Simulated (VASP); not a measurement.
# Mesh, vacuum, cutoff and functional for Rh(100), part 4 of 6

Wanted: the error that each setting leaves in the work function or ionisation potential of Rh(100).

VASP 6.6.1, plane waves and PAW; the level of theory is named at each step.

So far, highest filled level below the vacuum (eV): step 2 (the base run) 5.16; step 3 (another mesh, mesh points along a 3, k-mesh 3×3×1) 4.93; step 11 (a lower cutoff, ENCUT 210) 5.19.

## (12) A lower cutoff, ENCUT 280

Level of this step: PBEsol; plane waves and PAW (Rh) (VASP).

File INCAR:

```
SYSTEM = Rh
PREC = Normal
ENCUT = 280
EDIFF = 1E-06
NELM = 120
ISMEAR = 1
SIGMA = 0.1
LREAL = .FALSE.
ALGO = Normal
GGA = PS
NBANDS = 39
LORBIT = 11
LWAVE = .FALSE.
LCHARG = .FALSE.
KPAR = 4
IDIPOL = 3
LDIPOL = .TRUE.
DIPOL = 0.5 0.5 0.5
LVHAR = .TRUE.
LVACPOTAV = .TRUE.
```

File POSCAR:

```
Rh
1.0
    2.6870057685      0.0000000000      0.0000000000
    0.0000000000      2.6870057685      0.0000000000
    0.0000000000      0.0000000000     29.4000000000
Rh
7
Direct
    0.0000000000      0.0000000000      0.3061224490
    0.5000000000      0.5000000000      0.3707482993
    0.0000000000      0.0000000000      0.4353741497
    0.5000000000      0.5000000000      0.5000000000
    0.0000000000      0.0000000000      0.5646258503
    0.5000000000      0.5000000000      0.6292517007
    0.0000000000      0.0000000000      0.6938775510
```

File KPOINTS:

```
Automatic mesh
0
Gamma
9 9 1
0 0 0
```

Potentials, in the order of the species: Rh (PBE family, release 64).

Run with:

```
mpirun -np 4 vasp_std
```

The log of the run:

```text
[... set-up lines as in an earlier step ...]
 entering main loop
       N       E                     dE             d eps       ncg     rms          rms(c)
DAV:   1     0.278778760561E+03    0.27878E+03   -0.21105E+04  1194   0.869E+02
DAV:   2    -0.425412470226E+02   -0.32132E+03   -0.29911E+03  1362   0.244E+02
DAV:   3    -0.580918113502E+02   -0.15551E+02   -0.14405E+02  1617   0.496E+01
DAV:   4    -0.586593767462E+02   -0.56757E+00   -0.55804E+00  1530   0.922E+00
[...]
DAV:  27    -0.544194387091E+02   -0.20881E-05   -0.11529E-07   599   0.188E-03    0.258E-03
DAV:  28    -0.544194398097E+02   -0.11006E-05   -0.83018E-08   592   0.158E-03    0.144E-03
DAV:  29    -0.544194405088E+02   -0.69914E-06   -0.98515E-08   592   0.189E-03
 [... a notice as in an earlier step ...]

   1 F= -.54419441E+02 E0= -.54416941E+02  d E =-.749910E-02
```

The job ended after 11 s (4 MPI ranks of Intel Xeon Platinum 8488C (Sapphire Rapids), shared host; peak memory 0.62 GiB; 40 s of CPU time).

OUTCAR, selected parts (step 12):

```text
  Total       -7.0990173     -7.0990173     -5.8396899      0.0000000      0.0000000     -0.0000000
  in kB      -53.5826627    -53.5826627    -44.0773870      0.0000000      0.0000000     -0.0000000
  external PRESSURE =     -50.4142375 kB  Pullay stress =       0.0000000 kB

 POSITION                                       TOTAL-FORCE (eV/Angst)
 -----------------------------------------------------------------------------------
      0.00000      0.00000      9.00000        -0.000000     -0.000000      0.885413
      1.34350      1.34350     10.90000         0.000000     -0.000000     -0.546491
      0.00000      0.00000     12.80000        -0.000000     -0.000000     -0.082431
      1.34350      1.34350     14.70000        -0.000000     -0.000000      0.000000
      0.00000      0.00000     16.60000        -0.000000     -0.000000      0.082431
      1.34350      1.34350     18.50000         0.000000     -0.000000      0.546491
      0.00000      0.00000     20.40000        -0.000000      0.000000     -0.885413
 -----------------------------------------------------------------------------------
    total drift:                                0.000000      0.000000      0.000000

  FREE ENERGIE OF THE ION-ELECTRON SYSTEM (eV)
  ---------------------------------------------------
  free  energy   TOTEN  =       -54.4194405088 eV

  energy  without entropy=      -54.4119414101  energy(sigma->0) =      -54.41694081

[... 1 part as in an earlier step ...]

[... 2 further parts left out ...]
[key lines of the parts left out:]
E-fermi :   2.4261
```

This step gave:

```
electronic cycles                          : 29
free energy (TOTEN)                        : -54.4194 eV
energy at zero smearing                    : -54.4169 eV
Fermi energy                               : 2.426 eV
vacuum levels                              : 7.576, 7.576 eV
work functions of the upper and lower face : 5.150, 5.150 eV
highest filled level below the vacuum      : 5.150 eV
```

Against the base run its depth below the vacuum changes by -0.01 eV and the energy by -9.0 meV an atom.

## (13) Another smearing width, SIGMA 0.02

The width trades sharpness at the Fermi level against the mesh needed.

Edit INCAR of step 12 so:

```diff
@@ -2,3 +2,3 @@
 PREC = Normal
-ENCUT = 280
+ENCUT = 350
 EDIFF = 1E-06
@@ -6,3 +6,3 @@
 ISMEAR = 1
-SIGMA = 0.1
+SIGMA = 0.02
 LREAL = .FALSE.
```

POSCAR is that of step 12.

KPOINTS is that of step 12.

Run with:

```
mpirun -np 4 vasp_std
```

The log of the run:

```text
[... set-up lines as in an earlier step ...]
 entering main loop
       N       E                     dE             d eps       ncg     rms          rms(c)
DAV:   1     0.325669782994E+03    0.32567E+03   -0.23512E+04  1177   0.103E+03
DAV:   2    -0.412549346579E+02   -0.36692E+03   -0.34092E+03  1361   0.266E+02
DAV:   3    -0.579907182825E+02   -0.16736E+02   -0.15575E+02  1573   0.535E+01
DAV:   4    -0.586384525290E+02   -0.64773E+00   -0.62859E+00  1491   0.104E+01
[...]
DAV:  28    -0.543543440044E+02   -0.15335E-05   -0.36265E-08   592   0.972E-04    0.251E-03
DAV:  29    -0.543543470388E+02   -0.30345E-05   -0.48233E-07   680   0.407E-03    0.161E-03
DAV:  30    -0.543543476801E+02   -0.64128E-06   -0.37253E-08   592   0.935E-04
 [... a notice as in an earlier step ...]

   1 F= -.54354348E+02 E0= -.54354253E+02  d E =-.285309E-03
```

Wall time 14 s (4 MPI ranks); peak memory 0.71 GiB.

From OUTCAR (step 13):

```text
  Total       -7.1138438     -7.1138438     -6.1833381      0.0000000      0.0000000      0.0000000
  in kB      -53.6945713    -53.6945713    -46.6712086      0.0000000      0.0000000      0.0000000
  external PRESSURE =     -51.3534504 kB  Pullay stress =       0.0000000 kB

 POSITION                                       TOTAL-FORCE (eV/Angst)
 -----------------------------------------------------------------------------------
      0.00000      0.00000      9.00000        -0.000000     -0.000000      0.903393
      1.34350      1.34350     10.90000         0.000000      0.000000     -0.553868
      0.00000      0.00000     12.80000        -0.000000     -0.000000     -0.076573
      1.34350      1.34350     14.70000        -0.000000     -0.000000      0.000000
      0.00000      0.00000     16.60000        -0.000000      0.000000      0.076573
      1.34350      1.34350     18.50000        -0.000000      0.000000      0.553868
      0.00000      0.00000     20.40000         0.000000     -0.000000     -0.903393
 -----------------------------------------------------------------------------------
    total drift:                                0.000000      0.000000     -0.000000

  FREE ENERGIE OF THE ION-ELECTRON SYSTEM (eV)
  ---------------------------------------------------
  free  energy   TOTEN  =       -54.3543476801 eV

  energy  without entropy=      -54.3540623707  energy(sigma->0) =      -54.35425258

[... 2 parts as in an earlier step ...]

[... 1 further part left out ...]
[key lines of the parts left out:]
E-fermi :   2.4368
```

Numbers from this step:

```
electronic cycles                          : 30
free energy (TOTEN)                        : -54.3543 eV
energy at zero smearing                    : -54.3543 eV
Fermi energy                               : 2.437 eV
work functions of the upper and lower face : 5.139, 5.139 eV
highest filled level below the vacuum      : 5.139 eV
```

Against the base run its depth below the vacuum changes by -0.02 eV and the energy by -0.0 meV an atom.

## (14) Another smearing width, SIGMA 0.4

Edit INCAR of step 13 so:

```diff
@@ -6,3 +6,3 @@
 ISMEAR = 1
-SIGMA = 0.02
+SIGMA = 0.4
 LREAL = .FALSE.
```

POSCAR is that of step 13.

KPOINTS is that of step 13.

Run with:

```
mpirun -np 4 vasp_std
```

The log of the run:

```text
[... set-up lines as in an earlier step ...]
 entering main loop
       N       E                     dE             d eps       ncg     rms          rms(c)
DAV:   1     0.325679429503E+03    0.32568E+03   -0.23512E+04  1177   0.103E+03
DAV:   2    -0.412586973569E+02   -0.36694E+03   -0.34102E+03  1361   0.266E+02
DAV:   3    -0.579863345176E+02   -0.16728E+02   -0.15546E+02  1573   0.535E+01
DAV:   4    -0.586425134801E+02   -0.65618E+00   -0.63841E+00  1491   0.104E+01
[...]
DAV:  28    -0.543595114636E+02   -0.23332E-05   -0.17112E-07   657   0.198E-03    0.917E-04
DAV:  29    -0.543595126429E+02   -0.11792E-05   -0.45138E-08   613   0.981E-04    0.410E-04
DAV:  30    -0.543595128999E+02   -0.25705E-06   -0.16733E-08   592   0.386E-04
 [... a notice as in an earlier step ...]

 -----------------------------------------------------------------------------
|                                                                             |
|               ----> ADVICE to this user running VASP <----                  |
|                                                                             |
|     Your highest band is occupied at some k-points! Unless you are          |
|     performing a calculation for an insulator or semiconductor, without     |
|     unoccupied bands, you have included TOO FEW BANDS!! Please increase     |
|     the parameter NBANDS in file INCAR to ensure that the highest band      |
|     is unoccupied at all k-points. It is always recommended to include      |
|     a few unoccupied bands to accelerate the convergence of                 |
|     molecular-dynamics runs (even for insulators or semiconductors),        |
|     since the presence of unoccupied bands improves wavefunction            |
|     prediction and helps to suppress 'band-crossings'.                      |
|                                                                             |
 -----------------------------------------------------------------------------

   1 F= -.54359513E+02 E0= -.54369033E+02  d E =0.285598E-01
```

The job ended after 15 s (4 MPI ranks; peak memory 0.68 GiB).

OUTCAR, selected parts (step 14):

```text
  Total       -7.2507187     -7.2507187     -6.1156930      0.0000000      0.0000000      0.0000000
  in kB      -54.7276888    -54.7276888    -46.1606303      0.0000000      0.0000000      0.0000000
  external PRESSURE =     -51.8720026 kB  Pullay stress =       0.0000000 kB

 POSITION                                       TOTAL-FORCE (eV/Angst)
 -----------------------------------------------------------------------------------
      0.00000      0.00000      9.00000        -0.000000     -0.000000      0.913420
      1.34350      1.34350     10.90000         0.000000      0.000000     -0.562025
      0.00000      0.00000     12.80000        -0.000000     -0.000000     -0.107455
      1.34350      1.34350     14.70000        -0.000000     -0.000000      0.000000
      0.00000      0.00000     16.60000        -0.000000     -0.000000      0.107455
      1.34350      1.34350     18.50000         0.000000     -0.000000      0.562025
      0.00000      0.00000     20.40000        -0.000000     -0.000000     -0.913420
 -----------------------------------------------------------------------------------
    total drift:                                0.000000      0.000000     -0.000000

  FREE ENERGIE OF THE ION-ELECTRON SYSTEM (eV)
  ---------------------------------------------------
  free  energy   TOTEN  =       -54.3595128999 eV

  energy  without entropy=      -54.3880727277  energy(sigma->0) =      -54.36903284

[... 2 parts as in an earlier step ...]

[... 1 further part left out ...]
[key lines of the parts left out:]
E-fermi :   2.4180
```

This step gave:

```yaml
free_energy_toten: -54.3595 eV
energy_at_zero_smearing: -54.3690 eV
fermi_energy: 2.418 eV
vacuum_levels: 7.592, 7.592 eV
work_functions_of_the_upper_and_lower_face: 5.174, 5.174 eV
highest_filled_level_below_the_vacuum: 5.174 eV
```

Against the base run its depth below the vacuum changes by +0.01 eV and the energy by -2.1 meV an atom.

The program warns that the highest band is occupied in this run, so too few bands may distort its numbers.

## (15) Another level, functional LDA

This step: LDA; plane waves and PAW (Rh) (VASP 6.6.1).

Beside the numerical settings stands the choice of exchange and correlation.

Edit INCAR of step 14 so:

```diff
@@ -6,6 +6,6 @@
 ISMEAR = 1
-SIGMA = 0.4
+SIGMA = 0.1
 LREAL = .FALSE.
 ALGO = Normal
-GGA = PS
+GGA = CA
 NBANDS = 39
```

POSCAR is that of step 14.

KPOINTS is that of step 14.

Run with:

```
mpirun -np 4 vasp_std
```

The log of the run:

```text
[banner, memory and clock lines left out]
running    4 mpi-ranks, on    1 nodes
 distrk:  each k-point on    1 cores,    4 groups
 distr:  one band on    1 cores,    1 groups

 POSCAR found type information on POSCAR Rh
 POSCAR found :  1 types and       7 ions
 [... a notice as in an earlier step ...]

 LDA part: xc-table for (Slater(with rela. corr.)+CA(PZ))
 , standard interpolation
 POSCAR, INCAR and KPOINTS ok, starting setup
 FFT: planning ... GRIDC
 FFT: planning ... GRID_SOFT
 FFT: planning ... GRID
 WAVECAR not read
 entering main loop
       N       E                     dE             d eps       ncg     rms          rms(c)
DAV:   1     0.323723107266E+03    0.32372E+03   -0.23490E+04  1177   0.103E+03
DAV:   2    -0.453672209456E+02   -0.36909E+03   -0.34295E+03  1361   0.267E+02
DAV:   3    -0.623054776722E+02   -0.16938E+02   -0.15774E+02  1565   0.540E+01
[... 23 lines left out ...]
DAV:  27    -0.580987643390E+02   -0.23803E-05   -0.21046E-07   642   0.253E-03    0.900E-04
DAV:  28    -0.580987658831E+02   -0.15442E-05   -0.10903E-07   613   0.157E-03    0.524E-04
DAV:  29    -0.580987664035E+02   -0.52031E-06   -0.29033E-08   599   0.575E-04
 [... a notice as in an earlier step ...]

   1 F= -.58098766E+02 E0= -.58096267E+02  d E =-.749757E-02
```

Elapsed: 13 s, on 4 MPI ranks; peak memory 0.63 GiB; 48 s of CPU time.

OUTCAR, selected parts (step 15):

```text
   NELECT =      63.0000    total number of electrons

 E-fermi :   2.2225

 k-point     1 :       0.0000    0.0000    0.0000
[... 7 lines left out ...]
     34       2.5550     -0.00003
     35       2.6828     -0.00000
     36       2.6985     -0.00000
     37       2.6985     -0.00000
     38       2.8160     -0.00000
    ...

  Total      -10.0684899    -10.0684899     -8.4056262      0.0000000     -0.0000000      0.0000000
  in kB      -75.9959406    -75.9959406    -63.4448139      0.0000000     -0.0000000      0.0000000
  external PRESSURE =     -71.8122317 kB  Pullay stress =       0.0000000 kB

 POSITION                                       TOTAL-FORCE (eV/Angst)
 -----------------------------------------------------------------------------------
      0.00000      0.00000      9.00000         0.000000     -0.000000      1.104845
      1.34350      1.34350     10.90000        -0.000000      0.000000     -0.551034
      0.00000      0.00000     12.80000         0.000000     -0.000000     -0.082777
      1.34350      1.34350     14.70000        -0.000000     -0.000000     -0.000000
      0.00000      0.00000     16.60000         0.000000     -0.000000      0.082777
      1.34350      1.34350     18.50000        -0.000000      0.000000      0.551034
      0.00000      0.00000     20.40000         0.000000     -0.000000     -1.104845
 -----------------------------------------------------------------------------------
    total drift:                                0.000000      0.000000     -0.000000

  FREE ENERGIE OF THE ION-ELECTRON SYSTEM (eV)
  ---------------------------------------------------
  free  energy   TOTEN  =       -58.0987664035 eV

  energy  without entropy=      -58.0912688333  energy(sigma->0) =      -58.09626721

 vacuum level on the upper side and lower side of the slab         7.649         7.649

[... 9 parts as in an earlier step ...]

[... 9 further parts left out ...]
```

The PAW data sets were made with PBE, though LDA sets exist; this is a small mismatch.

Numbers from this step:

```yaml
electronic_cycles: 29
free_energy_toten: -58.0988 eV
energy_at_zero_smearing: -58.0963 eV
fermi_energy: 2.223 eV
vacuum_levels: 7.649, 7.649 eV
work_functions_of_the_upper_and_lower_face: 5.426, 5.426 eV
highest_filled_level_below_the_vacuum: 5.426 eV
```

Force by atom:

```
atom  x (eV/Å)  y (eV/Å)  z (eV/Å)  size
 Rh1      0.00      0.00      1.10  1.10
 Rh2      0.00      0.00     -0.55  0.55
 Rh3      0.00      0.00     -0.08  0.08
 Rh4      0.00      0.00      0.00  0.00
 Rh5      0.00      0.00      0.08  0.08
 Rh6      0.00      0.00      0.55  0.55
 Rh7      0.00      0.00     -1.10  1.10
```

Against the base run its depth below the vacuum changes by +0.26 eV.

## (16) Another level, functional PBE

This step: PBE; plane waves and PAW (Rh) (VASP 6.6.1).

Edit INCAR of step 15 so:

```diff
@@ -9,3 +9,3 @@
 ALGO = Normal
-GGA = CA
+GGA = PE
 NBANDS = 39
```

POSCAR is that of step 15.

KPOINTS is that of step 15.

Run with:

```
mpirun -np 4 vasp_std
```

The log of the run:

```text
[banner, memory and clock lines left out]
running    4 mpi-ranks, on    1 nodes
[...]
LDA part: xc-table for (Slater+PW92), standard interpolation
 POSCAR, INCAR and KPOINTS ok, starting setup
[...]
entering main loop
       N       E                     dE             d eps       ncg     rms          rms(c)
DAV:   1     0.329327627579E+03    0.32933E+03   -0.23543E+04  1177   0.103E+03
DAV:   2    -0.349694377475E+02   -0.36430E+03   -0.33846E+03  1361   0.266E+02
DAV:   3    -0.515142499645E+02   -0.16545E+02   -0.15415E+02  1589   0.531E+01
DAV:   4    -0.521388250117E+02   -0.62458E+00   -0.60789E+00  1461   0.100E+01
[...]
DAV:  28    -0.486644562244E+02   -0.28934E-05   -0.25727E-07   708   0.236E-03    0.593E-04
DAV:  29    -0.486644575365E+02   -0.13120E-05   -0.65065E-08   613   0.110E-03    0.140E-03
DAV:  30    -0.486644584868E+02   -0.95028E-06   -0.36850E-08   606   0.886E-04
 [... a notice as in an earlier step ...]

   1 F= -.48664458E+02 E0= -.48661832E+02  d E =-.788050E-02
```

Wall time 14 s (4 MPI ranks); peak memory 0.68 GiB; 52 s of CPU time.

Parts of OUTCAR (step 16):

```text
  Total       -0.9156536     -0.9156536     -0.3985696      0.0000000      0.0000000     -0.0000000
  in kB       -6.9112604     -6.9112604     -3.0083628      0.0000000      0.0000000     -0.0000000
  external PRESSURE =      -5.6102945 kB  Pullay stress =       0.0000000 kB

 POSITION                                       TOTAL-FORCE (eV/Angst)
 -----------------------------------------------------------------------------------
      0.00000      0.00000      9.00000        -0.000000     -0.000000      0.377838
      1.34350      1.34350     10.90000        -0.000000      0.000000     -0.528554
      0.00000      0.00000     12.80000         0.000000     -0.000000     -0.084633
      1.34350      1.34350     14.70000        -0.000000     -0.000000      0.000000
      0.00000      0.00000     16.60000        -0.000000     -0.000000      0.084633
      1.34350      1.34350     18.50000         0.000000      0.000000      0.528554
      0.00000      0.00000     20.40000        -0.000000     -0.000000     -0.377838
 -----------------------------------------------------------------------------------
    total drift:                                0.000000      0.000000      0.000000

  FREE ENERGIE OF THE ION-ELECTRON SYSTEM (eV)
  ---------------------------------------------------
  free  energy   TOTEN  =       -48.6644584868 eV

  energy  without entropy=      -48.6565779879  energy(sigma->0) =      -48.66183165

[... 2 parts as in an earlier step ...]

[... 1 further part left out ...]
[key lines of the parts left out:]
E-fermi :   2.5567
```

Against the base run its depth below the vacuum changes by -0.12 eV.

## A check: too few bands and LASPH was left off

The log of the single point in step 14 has this warning:

```text
|               ----> ADVICE to this user running VASP <----                  |
|     Your highest band is occupied at some k-points! Unless you are          |
|     performing a calculation for an insulator or semiconductor, without     |
|     unoccupied bands, you have included TOO FEW BANDS!! Please increase     |
|     the parameter NBANDS in file INCAR to ensure that the highest band      |
|     is unoccupied at all k-points. It is always recommended to include      |
|     a few unoccupied bands to accelerate the convergence of                 |
|     molecular-dynamics runs (even for insulators or semiconductors),        |
|     since the presence of unoccupied bands improves wavefunction            |
|     prediction and helps to suppress 'band-crossings'.                      |
```

With 39 bands, the top one holds electrons at some k points. With no empty band above it, the run can't tell whether further states should hold some too. If they should, the Fermi level and all that follows from it are off.

The input of the same run doesn't set LASPH, which is off by default. Inside the PAW spheres, exchange and correlation then miss part of what the density's non-spherical shape contributes. That usually matters most for d and f shells, such as those of Rh, and VASP doesn't warn of it.

The log of the same run has this warning:

```text
|     Did not find any points to average over, which means that no vacuum     |
|     field-free region was found. Please increase the size of  your cell     |
|     in the dimension of the dipole correction to obtain accurate            |
|     workfunction values.                                                    |
```

Levels are measured from the potential in the vacuum, so it has to be flat there. Widening the vacuum shows whether it was wide enough.

The rerun has more bands, turns LASPH on and has 16 Å more vacuum, with the slab unchanged. Changes to INCAR:

```diff
-NBANDS = 39
+NBANDS = 64
+LASPH = .TRUE.
```

Before and after:

| run | bands | LASPH | cell height (Å) | work function, upper face (eV) | wall time |
| --- | --- | --- | --- | --- | --- |
| first run | 39 | off | 29.4 | 5.174 | 15 s |
| the same again | 39 | off | 29.4 | 5.174 | 17 s |
| test | 56 | on | 37.4 | 5.177 | 30 s |
| rerun | 64 | on | 45.4 | 5.178 | 40 s |

The last two rows agree within 0.001 eV, so these results are converged in these settings to about that. The warning on the bands is gone from the rerun's log. The rerun's log still has the warning on the vacuum. The first run was on 4 MPI ranks of Intel Xeon Platinum 8488C (Sapphire Rapids), shared host. The new runs used another build of VASP 6.6.1, on 4 MPI ranks of AMD EPYC (Zen 3) in a virtual machine, shared host.

The work function at the upper face goes from 5.174 to 5.178 eV (+0.1 %). The other numbers above are still those of the first settings.

[end of part 4 of 6]

[Lines on the potential files, build, host, timing and source positions are cut from VASP's logs without a mark.]

[Logs are printed without paths, hosts, clocks, repeated set-up lines and the standing remarks that a program may print on its own settings, such as how far it seeks lower states.]

[Hosts, paths, dates, database ids (printed as entryN), source tags and the programs' standing remarks are cut or masked in the printed files.]

[Runs that stopped without an error message from VASP are left out.]

[In band tables of VASP the shares of atoms and orbitals are scaled to a sum of 1 inside the atoms' spheres.]
